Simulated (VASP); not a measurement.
**LaTlCl4: single point with PBE**

The system is LaTlCl4.

```
La Tl Cl
1.0
     0.00000    5.19383    5.19383
     5.19383    0.00000    5.19383
     5.19383    5.19383    0.00000
La Tl Cl
1 1 4
Direct
  0.00000 0.00000 0.00000
  0.75000 0.75000 0.75000
  0.60989 0.60989 0.60989
  0.60989 0.60989 0.17034
  0.60989 0.17034 0.60989
  0.17034 0.60989 0.60989
```

The cell was generated, and may not be a known phase.

```yaml
Program: VASP 6.6.1
Task: single point
Functional: PBE
Potentials_or_basis: VASP PAW PBE potentials, release 64 (La, Tl_d, Cl)
Cutoff: 500 eV
k_mesh: 2 × 2 × 2
Occupations: gaussian, width 0.15 eV
Spin: no spin polarisation
Dipole_correction: no
Further_INCAR_settings: ALGO = Normal; EDIFF = 1e-06; NBANDS = 35
```

| Item | Value |
| --- | --- |
| Pressure | 0.1 GPa |
| Band gap on the k mesh | 0.05 eV (least direct gap 0.14 eV) |

Forces in eV/Å, atoms in the order of the input:
```
La   0.000  0.000  0.000
Tl   0.000  0.000  0.000
Cl  -0.001 -0.001 -0.001
Cl   0.001  0.001 -0.001
Cl   0.001 -0.001  0.001
Cl  -0.001  0.001  0.001
```

Levels at points of the mesh, in eV from the valence-band top:
| k point | band 24 | band 25 | band 26 | band 27 | band 28 | band 29 |
| --- | --- | --- | --- | --- | --- | --- |
| (0.00, 0.00, 0.00) | -2.75 | -2.75 | -1.09 | 0.05 | 0.11 | 0.11 |
| (0.50, 0.00, 0.00) | -2.74 | -2.74 | -0.12 | 0.16 | 0.17 | 0.17 |
| (0.50, 0.50, 0.00) | -2.75 | -2.75 | 0.00 | 0.14 | 0.14 | 0.16 |

Wall time 5.1 min on 1 thread of Intel Xeon 8481C, with other jobs on the host, peak memory 0.42 GiB.

Caveat: the k points lie up to 0.52 Å⁻¹ apart; the highest band isn't always empty, so the run may have too few bands; spin-orbit coupling is left out, which moves the levels of the heavy elements. A k mesh can miss the band edges.

A closer look at the VASP input:

The output of the VASP run above holds a warning:

```
Your highest band is occupied at some k-points! Unless you are
performing a calculation for an insulator or semiconductor, without
unoccupied bands, you have included TOO FEW BANDS!! Please increase
the parameter NBANDS in file INCAR to ensure that the highest band
is unoccupied at all k-points. It is always recommended to include
a few unoccupied bands to accelerate the convergence of
molecular-dynamics runs (even for insulators or semiconductors),
since the presence of unoccupied bands improves wavefunction
prediction and helps to suppress 'band-crossings'.
```

With 35 bands the highest one wasn't always empty. A run without an empty band can't tell whether further states should be occupied, and if they should, its results are off.

So the calculation was run again with this line in the INCAR, and nothing else changed:

```
NBANDS = 49
```

The warning no longer appears.

|  | first run | second run |
| --- | --- | --- |
| pressure (GPa) | 0.14 | 0.13 |

Here the changes are small in absolute terms, which could only be known by checking.

Both runs used VASP 6.6.1, the later one in a build with local bug fixes. The second took 71 s on one core of an Intel Xeon 6975P-C, on a shared host.

The run was started with:

```sh
cat potpaw_PBE.64/La/POTCAR potpaw_PBE.64/Tl_d/POTCAR potpaw_PBE.64/Cl/POTCAR > POTCAR
mpirun -np 1 vasp_std > vasp.out
```
